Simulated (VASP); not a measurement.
# SBr: vacancies and antisites compared, part 15 of 23

Wanted: a map of the native defects of SBr, all in one supercell and at one level. The start is a cell from a database of measured crystal structures.

VASP 6.6.1, plane waves and PAW; the level of theory is named at each step.

So far. Step 12 (Going on with the relaxation, 31 atoms, charge -2 …): Levels at the Fermi energy are partly filled: the carrier is shared among close levels or spread over a band.

### Step 18. The defect cell, 31 atoms, defect S vacancy (run 2)

This step: PBEsol; plane waves and PAW (Br, S) (VASP 6.6.1).

This cell carries charge +2, set by NELECT and balanced by a uniform background.

File INCAR:

```
SYSTEM = S15Br16
PREC = Normal
ENCUT = 300
EDIFF = 1E-05
NELM = 120
ISMEAR = 0
SIGMA = 0.05
LREAL = Auto
ALGO = Fast
GGA = PS
NELECT = 200
LORBIT = 11
LWAVE = True
LCHARG = .FALSE.
NCORE = 8
IBRION = 2
NSW = 50
ISIF = 2
EDIFFG = -0.03
POTIM = 0.4
MAXMIX = 40
ISYM = 0
```

File POSCAR:

```
S15Br16
1.0
   13.7953304268      0.0000000000      0.0000000000
    0.0000000000      6.5588455060      4.9647445428
    0.0000000000     -6.5588455060      4.9647445428
Br S
16 15
Direct
    0.6665682200      0.2151050800      0.2768276300
    0.6661571000      0.2175485900      0.7768801000
    0.6661571000      0.7175485900      0.2768801000
    0.6661571000      0.7175485900      0.7768801000
    0.3338429000      0.2768801000      0.2175485900
    0.3338429000      0.2768801000      0.7175485900
    0.3338429000      0.7768801000      0.2175485900
    0.3338429000      0.7768801000      0.7175485900
    0.8338429000      0.4675485900      0.0268801000
    0.8338429000      0.4675485900      0.5268801000
    0.8338429000      0.9675485900      0.0268801000
    0.8338429000      0.9675485900      0.5268801000
    0.1661571000      0.0268801000      0.4675485900
    0.1661571000      0.0268801000      0.9675485900
    0.1661571000      0.5268801000      0.4675485900
    0.1661571000      0.5268801000      0.9675485900
    0.5459795500      0.3470183800      0.9580529300
    0.5459795500      0.8470183800      0.4580529300
    0.5459795500      0.8470183800      0.9580529300
    0.4546161500      0.4550821200      0.3453300300
    0.4540204500      0.4580529300      0.8470183800
    0.4540204500      0.9580529300      0.3470183800
    0.4540204500      0.9580529300      0.8470183800
    0.9540204500      0.0970183800      0.2080529300
    0.9540204500      0.0970183800      0.7080529300
    0.9540204500      0.5970183800      0.2080529300
    0.9540204500      0.5970183800      0.7080529300
    0.0459795500      0.2080529300      0.0970183800
    0.0459795500      0.2080529300      0.5970183800
    0.0459795500      0.7080529300      0.0970183800
    0.0459795500      0.7080529300      0.5970183800
```

File KPOINTS:

```
Automatic mesh
0
Gamma
1 2 2
0 0 0
```

The projector-augmented-wave data sets are Br and S (PBE family, release 64).

The run is started by

```sh
mpirun -np 8 vasp_std
```

Log:

```text
[... set-up lines as in an earlier step ...]
 entering main loop
       N       E                     dE             d eps       ncg     rms          rms(c)
DAV:   1     0.110089400118E+04    0.11009E+04   -0.62176E+04   960   0.912E+02
DAV:   2     0.528297329087E+01   -0.10956E+04   -0.10719E+04  1240   0.214E+02
DAV:   3    -0.951103706171E+02   -0.10039E+03   -0.98520E+02  1064   0.740E+01
DAV:   4    -0.976048708828E+02   -0.24945E+01   -0.24575E+01  1208   0.124E+01
DAV:   5    -0.976700375742E+02   -0.65167E-01   -0.65085E-01  1264   0.193E+00BRMIX: very serious problems
 the old and the new charge density differ
 old charge density:   202.00000 new  200.00008
    0.488E+01
RMM:   6    -0.985551048785E+02   -0.88507E+00   -0.52753E+00   960   0.384E+00    0.300E+01
RMM:   7    -0.102023341239E+03   -0.34682E+01   -0.97779E+00  1028   0.493E+00    0.169E+01
RMM:   8    -0.980421830254E+02    0.39812E+01   -0.40593E+00   992   0.357E+00    0.714E+00
RMM:   9    -0.965631472340E+02    0.14790E+01   -0.52435E-01   964   0.163E+00    0.488E+00
[...]
RMM:  20    -0.951819712999E+02    0.17069E-04   -0.15865E-04   980   0.234E-02    0.346E-02
RMM:  21    -0.951819825518E+02   -0.11252E-04   -0.48940E-05   754   0.144E-02    0.241E-02
RMM:  22    -0.951819802216E+02    0.23302E-05   -0.15711E-05   577   0.757E-03
   1 F= -.95181980E+02 E0= -.95153392E+02  d E =-.951820E+02
[... from here on, the cycles between the ionic steps are left out ...]
   2 F= -.95384530E+02 E0= -.95357015E+02  d E =-.202550E+00
   5 F= -.95509356E+02 E0= -.95483246E+02  d E =-.111330E+00
   9 F= -.95991208E+02 E0= -.95968306E+02  d E =-.481852E+00
  13 F= -.96556063E+02 E0= -.96533915E+02  d E =-.104671E+01
  17 F= -.96871237E+02 E0= -.96850521E+02  d E =-.261692E+00
  21 F= -.96954304E+02 E0= -.96935594E+02  d E =-.651072E-01
  25 F= -.97100593E+02 E0= -.97082775E+02  d E =-.100629E+00
  29 F= -.97144391E+02 E0= -.97127285E+02  d E =-.140972E-01
  33 F= -.97175912E+02 E0= -.97160313E+02  d E =-.315208E-01
  37 F= -.97197433E+02 E0= -.97182793E+02  d E =-.500546E-02
  41 F= -.97213916E+02 E0= -.97200338E+02  d E =-.522640E-02
  45 F= -.97234442E+02 E0= -.97222234E+02  d E =-.744369E-02
  49 F= -.97244557E+02 E0= -.97233135E+02  d E =-.590778E-02
  50 F= -.97248715E+02 E0= -.97237682E+02  d E =-.100662E-01
[...]
writing wavefunctions
```

The job ended after 3.2 min (8 MPI ranks of Intel Xeon 6975P-C (Granite Rapids), shared host; peak memory 1.1 GiB).

OUTCAR, selected parts (step 18):

```text
 ion  position               nearest neighbor table
   1  0.667  0.215  0.277-
   2  0.666  0.218  0.777-  17 2.29
   3  0.666  0.718  0.277-  18 2.29
   4  0.666  0.718  0.777-  19 2.29
   5  0.334  0.277  0.218-  20 2.28
   6  0.334  0.277  0.718-  21 2.29
   7  0.334  0.777  0.218-  22 2.29
   8  0.334  0.777  0.718-  23 2.29
   9  0.834  0.468  0.027-  26 2.29
  10  0.834  0.468  0.527-  27 2.29
  11  0.834  0.968  0.027-  24 2.29
  12  0.834  0.968  0.527-  25 2.29
  13  0.166  0.027  0.468-  29 2.29
  14  0.166  0.027  0.968-  28 2.29
  15  0.166  0.527  0.468-  31 2.29
[...]
30  0.046  0.708  0.097-  26 1.93  16 2.29
  31  0.046  0.708  0.597-  27 1.93  15 2.29

 k-point     1 :       0.0000    0.0000    0.0000
  band No.  band energies     occupation
[... 13 lines left out ...]
  Total      -17.9002952    -15.5616131    -17.8362259     -0.0182729      0.2925792      0.4951044
  in kB      -31.9215790    -27.7510093    -31.8073242     -0.0325861      0.5217563      0.8829191
  external PRESSURE =     -30.4933042 kB  Pullay stress =       0.0000000 kB

 POSITION                                       TOTAL-FORCE (eV/Angst)
 -----------------------------------------------------------------------------------
      8.45271     -0.48519      2.82570        -0.094507      0.132320      0.024556
      9.29021     -3.48802      4.83085        -0.038219     -0.088211     -0.000040
      9.12837      2.85695      4.93370         0.002061     -0.045953     -0.018528
      9.19190     -0.38595      7.41117        -0.141844     -0.036703      0.020772
      5.05222      0.28097      2.62767        -0.002570     -0.018842     -0.007879
      4.54881     -2.76564      4.84319         0.018563      0.039887     -0.042244
      4.71388      3.48999      4.78789         0.024104     -0.010012     -0.007384
      4.56552      0.38330      7.37991         0.005752      0.012008     -0.059323
     11.45200      2.91862      2.54476         0.020556     -0.005585      0.017143
     11.47521     -0.30072      4.99054        -0.010063     -0.017376      0.032071
     11.50670      6.24704      5.02711         0.003497     -0.047072      0.024592
     11.43755      2.94464      7.47518        -0.025399     -0.010657      0.022919
      2.29346     -2.86781      2.54103        -0.020664      0.013451      0.009521
      2.31574     -6.19230      5.00982        -0.017137      0.017420      0.037596
[...]
-----------------------------------------------------------------------------------
    total drift:                               -0.010313     -0.018403     -0.031934

  FREE ENERGIE OF THE ION-ELECTRON SYSTEM (eV)
  ---------------------------------------------------
  free  energy   TOTEN  =       -97.2487154471 eV

  energy  without entropy=      -97.2266487944  energy(sigma->0) =      -97.23768212

[... 4 parts as in an earlier step ...]

[... 9 further parts left out ...]
[key lines of the parts left out:]
E-fermi :   0.7674
```

The steps of the relaxation (22 of 50):

| step | energy less that of the first step (eV) | largest force (eV/Å) |
| --- | --- | --- |
| 1 | 0.0000 | 1.8706 |
| 3 | -0.2160 | 0.6712 |
| 6 | -0.3464 | 1.3585 |
| 8 | -0.5303 | 1.2712 |
| 10 | -1.3467 | 1.3197 |
| 13 | -1.3741 | 1.2084 |
| 15 | -1.4276 | 1.1237 |
| 17 | -1.6893 | 0.5880 |
| 20 | -1.8043 | 0.5035 |
| 22 | -1.8180 | 0.4577 |
| 24 | -1.9119 | 0.2799 |
| 27 | -1.9483 | 0.2124 |
| 29 | -1.9624 | 0.2147 |
| 31 | -1.9862 | 0.1377 |
| 34 | -1.9996 | 0.2734 |
| 36 | -2.0104 | 0.1596 |
| 38 | -2.0250 | 0.1829 |
| 41 | -2.0319 | 0.2025 |
| 43 | -2.0396 | 0.3916 |
| 45 | -2.0525 | 0.1446 |
| 48 | -2.0567 | 0.1990 |
| 50 | -2.0667 | 0.1644 |

The atoms that moved most (Å):

| atom | dx | dy | dz | length |
| --- | --- | --- | --- | --- |
| Br1 | -0.743 | -0.080 | 0.383 | 0.840 |
| S20 | 0.602 | -0.019 | -0.246 | 0.651 |
| Br5 | 0.447 | -0.108 | 0.173 | 0.491 |
| S21 | 0.071 | 0.297 | -0.367 | 0.478 |
| S17 | -0.028 | 0.183 | -0.314 | 0.364 |
| Br7 | 0.108 | -0.179 | -0.149 | 0.257 |
| Br2 | 0.100 | 0.181 | -0.106 | 0.232 |
| S22 | -0.076 | -0.196 | -0.011 | 0.210 |

Final coordinates:

```xyz
31
Lattice="13.7953 0.0000 0.0000 0.0000 6.5588 4.9647 0.0000 -6.5588 4.9647" Properties=species:S:1:pos:R:3 pbc="T T T"
Br    8.4527   -0.4852    2.8257
Br    9.2902   -3.4880    4.8309
Br    9.1284    2.8570    4.9337
Br    9.1919   -0.3860    7.4112
Br    5.0522    0.2810    2.6277
Br    4.5488   -2.7656    4.8432
Br    4.7139    3.4900    4.7879
Br    4.5655    0.3833    7.3799
Br   11.4520    2.9186    2.5448
Br   11.4752   -0.3007    4.9905
Br   11.5067    6.2470    5.0271
Br   11.4376    2.9446    7.4752
Br    2.2935   -2.8678    2.5410
Br    2.3157   -6.1923    5.0098
Br    2.3078    0.3137    5.0316
Br    2.3051   -2.9686    7.4920
S     7.5036   -3.8248    6.1654
S     7.5289    2.4098    6.4960
S     7.4754   -0.7871    8.8700
S     6.8734    0.7013    3.7277
S     6.3342   -2.2541    6.1120
S     6.1876    3.8119    6.4679
S     6.2014    0.6839    8.9303
S    13.1743   -0.7480    1.5422
S    13.1358   -3.9938    4.0171
S    13.1317    2.5383    4.0307
S    13.1227   -0.7065    6.5110
S     0.6675    0.7089    1.5761
S     0.5946   -2.5379    4.0471
S     0.6183    3.9965    4.0147
S     0.6207    0.7247    6.5111
```

The run used up its steps with a largest force of 0.16 eV/Å at its last finished step, so it is continued.

### Step 19. Going on with the relaxation, 31 atoms, charge 2, defect S vacancy

This cell carries charge +2, set by NELECT and balanced by a uniform background.

Edit INCAR of step 18 so:

```diff
@@ -19,3 +19,3 @@
 EDIFFG = -0.03
-POTIM = 0.4
+POTIM = 0.25
 MAXMIX = 40
```

File POSCAR:

```
S15Br16
1.0
   13.7953304268      0.0000000000      0.0000000000
    0.0000000000      6.5588455060      4.9647445428
    0.0000000000     -6.5588455060      4.9647445428
Br S
16 15
Direct
    0.6127228251      0.2475889275      0.3215635685
    0.6734315136      0.2206139875      0.7524176781
    0.6616999598      0.7146669476      0.2790795068
    0.6663050019      0.7169572710      0.7758017240
    0.3662269380      0.2860521913      0.2432140761
    0.3297358380      0.2769251396      0.6985915715
    0.3417008780      0.7482408349      0.2161363055
    0.3309465836      0.7724517691      0.7140109788
    0.8301359146      0.4787779936      0.0337885804
    0.8318184749      0.4796731681      0.5255232227
    0.8341013300      0.9825110809      0.0300505419
    0.8290884537      0.9773044466      0.5283477723
    0.1662490149      0.0372856489      0.4745290401
    0.1678640016      0.0324817402      0.9765966009
    0.1672860333      0.5306435364      0.4828192236
    0.1670953395      0.5282236992      0.9808264050
    0.5439236344      0.3293424832      0.9124923731
    0.5457549924      0.8379203418      0.4705114433
    0.5418785548      0.8332909926      0.9532978932
    0.4982445718      0.4288786828      0.3219532080
    0.4591554065      0.4437030206      0.7873786504
    0.4485284951      0.9419725714      0.3607950284
    0.4495274115      0.9515126597      0.8472360601
    0.9549802495      0.0982969056      0.2123399568
    0.9521891900      0.1001058750      0.7090173991
    0.9518957540      0.5994382131      0.2124294355
    0.9512411420      0.6018599553      0.7095779813
    0.0483879526      0.2127736341      0.1046877249
    0.0431002967      0.2141121799      0.6010559281
    0.0448202102      0.7089876702      0.0996505138
    0.0449913080      0.7109737324      0.6004858578
```

KPOINTS is that of step 18.

The run is started by

```sh
mpirun -np 8 vasp_std
```

Log:

```text
[... set-up lines as in an earlier step ...]
 entering main loop
       N       E                     dE             d eps       ncg     rms          rms(c)
DAV:   1     0.111203292586E+04    0.11120E+04   -0.62213E+04   960   0.912E+02
DAV:   2     0.579951788288E+01   -0.11062E+04   -0.10801E+04  1240   0.215E+02
DAV:   3    -0.971075761518E+02   -0.10291E+03   -0.10120E+03  1064   0.748E+01
DAV:   4    -0.996942733572E+02   -0.25867E+01   -0.25603E+01  1232   0.126E+01
DAV:   5    -0.997538357193E+02   -0.59562E-01   -0.59497E-01  1328   0.187E+00BRMIX: very serious problems
 the old and the new charge density differ
 old charge density:   202.00000 new  200.00002
    0.499E+01
RMM:   6    -0.981729361413E+02    0.15809E+01   -0.31877E+00   960   0.322E+00    0.299E+01
RMM:   7    -0.986669835252E+02   -0.49405E+00   -0.36902E+00   981   0.390E+00    0.799E+00
RMM:   8    -0.974602956826E+02    0.12067E+01   -0.13689E+00   967   0.238E+00    0.251E+00
RMM:   9    -0.973509170381E+02    0.10938E+00   -0.20188E-01  1044   0.107E+00    0.187E+00
[...]
RMM:  14    -0.972486735964E+02    0.12927E-02   -0.96562E-04   994   0.700E-02    0.385E-02
RMM:  15    -0.972487196030E+02   -0.46007E-04   -0.36532E-04  1118   0.358E-02    0.423E-02
RMM:  16    -0.972487102068E+02    0.93962E-05   -0.59732E-05   771   0.159E-02
   1 F= -.97248710E+02 E0= -.97237677E+02  d E =-.972487E+02
[... from here on, the cycles between the ionic steps are left out ...]
   2 F= -.97252527E+02 E0= -.97241546E+02  d E =-.381679E-02
   5 F= -.97264312E+02 E0= -.97253842E+02  d E =-.948784E-02
   9 F= -.97276913E+02 E0= -.97266995E+02  d E =-.111999E-01
  13 F= -.97298685E+02 E0= -.97289897E+02  d E =-.153942E-01
  17 F= -.97318670E+02 E0= -.97310227E+02  d E =-.199850E-01
  21 F= -.97336302E+02 E0= -.97328312E+02  d E =-.282884E-02
  25 F= -.97340876E+02 E0= -.97332997E+02  d E =-.219866E-02
  29 F= -.97361341E+02 E0= -.97353706E+02  d E =-.953077E-02
  33 F= -.97370270E+02 E0= -.97362748E+02  d E =-.293227E-02
  37 F= -.97380220E+02 E0= -.97372454E+02  d E =-.234072E-02
  41 F= -.97389031E+02 E0= -.97381191E+02  d E =-.309342E-02
  45 F= -.97394598E+02 E0= -.97386904E+02  d E =-.280474E-02
  49 F= -.97403970E+02 E0= -.97395905E+02  d E =-.376737E-02
  50 F= -.97406126E+02 E0= -.97398043E+02  d E =-.215647E-02
[...]
trial-energy change:   -0.002156  1 .order   -0.002212   -0.002525   -0.001898
 step:   5.4822(harm=  5.5194)  dis= 0.01713  next Energy=   -97.409055 (dE=-0.509E-02)
 writing wavefunctions
```

It took 2.9 min on 8 MPI ranks; peak memory 1.1 GiB.

OUTCAR, selected parts (step 19):

```text
 ion  position               nearest neighbor table
   1  0.613  0.248  0.322-  20 2.17
   2  0.673  0.221  0.752-  17 2.26
   3  0.662  0.715  0.279-  18 2.28
   4  0.666  0.717  0.776-  19 2.29
   5  0.366  0.286  0.243-  20 2.17
   6  0.330  0.277  0.699-  21 2.25
   7  0.342  0.748  0.216-  22 2.26
   8  0.331  0.772  0.714-  23 2.27
   9  0.830  0.479  0.034-  26 2.27
  10  0.832  0.480  0.526-  27 2.28
  11  0.834  0.983  0.030-  24 2.27
  12  0.829  0.977  0.528-  25 2.30
  13  0.166  0.037  0.475-  29 2.29
  14  0.168  0.032  0.977-  28 2.28
  15  0.167  0.531  0.483-  31 2.28
[...]
30  0.045  0.709  0.100-  26 1.94  16 2.29
  31  0.045  0.711  0.600-  27 1.93  15 2.28

 k-point     1 :       0.0000    0.0000    0.0000
  band No.  band energies     occupation
[... 3 lines left out ...]
     99       0.6729      2.00000
    100       0.8815      1.53005
    101       0.9196      0.72222
    102       2.5679      0.00000
    103       2.6969      0.00000
    104       2.7905      0.00000
    105       2.8365      0.00000
    106       2.8846      0.00000
    ...

  Total      -17.1505539    -15.1160653    -16.1368590     -0.1448346      0.1790649      0.3695689
  in kB      -30.5845660    -26.9564644    -28.7768449     -0.2582835      0.3193263      0.6590518
  external PRESSURE =     -28.7726251 kB  Pullay stress =       0.0000000 kB

 POSITION                                       TOTAL-FORCE (eV/Angst)
 -----------------------------------------------------------------------------------
      8.36193     -0.37083      2.93755        -0.019240      0.001202      0.045758
      9.35152     -3.61298      4.67017        -0.033872     -0.010845      0.065595
      9.09188      2.79385      4.80605        -0.020042     -0.025039      0.003363
      9.05779     -0.54701      7.24542        -0.010079     -0.007373      0.028755
      5.00337      0.35770      2.56248         0.031642      0.060552     -0.049998
      4.61354     -2.64890      4.73689        -0.054213      0.008432     -0.042352
      4.71162      3.53197      4.64109        -0.001024     -0.008574      0.002934
      4.58596      0.31740      7.12817         0.019752      0.015481     -0.017202
     11.52838      2.89339      2.62205         0.019132      0.016240      0.013428
     11.47695     -0.29821      5.19497        -0.001414     -0.003052     -0.010408
     11.51371      6.23019      5.01766         0.000691     -0.002436      0.003381
     11.53268      2.80415      7.66042        -0.015280      0.012510      0.030706
      2.28256     -2.81196      2.64117        -0.015211     -0.004260     -0.009300
      2.35509     -6.13263      5.19757         0.011189     -0.017343      0.052946
[...]
-----------------------------------------------------------------------------------
    total drift:                               -0.015861      0.001699      0.023708

  FREE ENERGIE OF THE ION-ELECTRON SYSTEM (eV)
  ---------------------------------------------------
  free  energy   TOTEN  =       -97.4061262326 eV

  energy  without entropy=      -97.3899590202  energy(sigma->0) =      -97.39804263

[... 5 parts as in an earlier step ...]

[... 8 further parts left out ...]
[key lines of the parts left out:]
E-fermi :   0.9071
```

The steps of the relaxation (22 of 50):

| step | energy less that of the first step (eV) | largest force (eV/Å) |
| --- | --- | --- |
| 1 | 0.0000 | 0.1630 |
| 3 | -0.0061 | 0.1614 |
| 6 | -0.0133 | 0.3752 |
| 8 | -0.0203 | 0.1665 |
| 10 | -0.0346 | 0.2436 |
| 13 | -0.0500 | 0.2222 |
| 15 | -0.0668 | 0.1948 |
| 17 | -0.0700 | 0.3356 |
| 20 | -0.0848 | 0.1520 |
| 22 | -0.0896 | 0.1410 |
| 24 | -0.0900 | 0.1844 |
| 27 | -0.1031 | 0.2007 |
| 29 | -0.1126 | 0.2064 |
| 31 | -0.1181 | 0.1959 |
| 34 | -0.1255 | 0.1475 |
| 36 | -0.1292 | 0.1079 |
| 38 | -0.1320 | 0.1410 |
| 41 | -0.1403 | 0.1015 |
| 43 | -0.1433 | 0.1779 |
| 45 | -0.1459 | 0.2374 |
| 48 | -0.1534 | 0.1043 |
| 50 | -0.1574 | 0.0847 |

The atoms that moved most (Å):

| atom | dx | dy | dz | length |
| --- | --- | --- | --- | --- |
| S20 | -0.015 | 0.404 | -0.294 | 0.500 |
| S18 | -0.082 | -0.188 | -0.207 | 0.291 |
| Br4 | -0.134 | -0.161 | -0.166 | 0.267 |
| Br8 | 0.020 | -0.066 | -0.252 | 0.261 |
| S17 | -0.028 | -0.084 | -0.243 | 0.259 |
| Br12 | 0.095 | -0.140 | 0.185 | 0.251 |
| S25 | 0.114 | -0.059 | 0.211 | 0.247 |
| Br2 | 0.061 | -0.125 | -0.161 | 0.213 |

Final coordinates:

```xyz
31
Lattice="13.7953 0.0000 0.0000 0.0000 6.5588 4.9647 0.0000 -6.5588 4.9647" Properties=species:S:1:pos:R:3 pbc="T T T"
Br    8.3619   -0.3708    2.9376
Br    9.3515   -3.6130    4.6702
Br    9.0919    2.7938    4.8061
Br    9.0578   -0.5470    7.2454
Br    5.0034    0.3577    2.5625
Br    4.6135   -2.6489    4.7369
Br    4.7116    3.5320    4.6411
Br    4.5860    0.3174    7.1282
Br   11.5284    2.8934    2.6221
Br   11.4770   -0.2982    5.1950
Br   11.5137    6.2302    5.0177
Br   11.5327    2.8042    7.6604
Br    2.2826   -2.8120    2.6412
Br    2.3551   -6.1326    5.1976
Br    2.2522    0.4220    5.0814
Br    2.3426   -2.9748    7.6193
S     7.4753   -3.9088    5.9220
S     7.4467    2.2221    6.2894
S     7.4266   -0.8027    8.8252
S     6.8586    1.1057    3.4332
S     6.4147   -2.2512    5.9942
S     6.1293    3.6486    6.4021
S     6.1262    0.6409    8.7667
S    13.1338   -0.7187    1.5890
S    13.2495   -4.0524    4.2279
S    13.1584    2.6122    4.1887
S    13.1661   -0.7144    6.6636
S     0.6141    0.7322    1.6840
S     0.6482   -2.5440    4.2201
S     0.6531    4.0481    4.1278
S     0.6448    0.7332    6.6752
```

The run used up its steps with a largest force of 0.08 eV/Å at its last finished step, short of the threshold. The session uses it under a looser, picked bar, without proof that a minimum is near.

### Going back to the unfinished relaxation

The relaxation in step 19 stopped after 50 ionic steps without meeting its force threshold of 0.03 eV/Å, because NSW = 50 allowed no more. The sign is a missing line: its log doesn't end with «reached required accuracy». So its last structure isn't yet a minimum, and its CONTCAR becomes the POSCAR of a further run.

The new tries, beside the failed run:

| run | outcome | wall time |
| --- | --- | --- |
| first run | not converged after 50 ionic steps | 2.9 min |
| a restart from CONTCAR | converged after 66 ionic steps | 11 min |

The first run was on 8 MPI ranks of Intel Xeon 6975P-C (Granite Rapids), shared host. The rerun used another build of VASP 6.6.1, on 8 MPI ranks of AMD EPYC (Zen 4) in a virtual machine, shared host. The input that worked differs from the first in these lines:

```diff
-NSW = 50
+NSW = 200
```

Started by `mpirun -np 8 vasp_std`, it ends with:

```text
RMM:   6    -0.975226830117E+02   -0.28245E-04   -0.17227E-04  1056   0.289E-02    0.619E-02
RMM:   7    -0.975226652475E+02    0.17764E-04   -0.31163E-05   659   0.133E-02    0.377E-02
RMM:   8    -0.975226618356E+02    0.34119E-05   -0.15463E-05   566   0.849E-03
  66 F= -.97522662E+02 E0= -.97522444E+02  d E =-.726972E-03
 trial-energy change:   -0.000727  1 .order   -0.000696   -0.000885   -0.000507
 step:   5.9389(harm=  5.9389)  dis= 0.01864  next Energy=   -97.522971 (dE=-0.104E-02)
 reached required accuracy - stopping structural energy minimisation
 writing wavefunctions
```

Among its results: energy -97.5224 eV; gap 0.188 eV; pressure -2.78 GPa. The further steps changed the free energy by -116.5 meV for the cell. Wherever the unfinished run's energy is used above, it is off by that much.

(Part 15 of 23 ends here.)

[Lines on the potential files, build, host, timing and source positions are cut from VASP's logs without a mark.]

[Logs are printed without paths, hosts, clocks, repeated set-up lines and the standing remarks that a program may print on its own settings, such as how far it seeks lower states.]

[Hosts, paths, dates, database ids (printed as entryN), source tags and the programs' standing remarks are cut or masked in the printed files.]

[In band tables of VASP the shares of atoms and orbitals are scaled to a sum of 1 inside the atoms' spheres.]

[Runs that stopped without an error message from VASP are left out.]
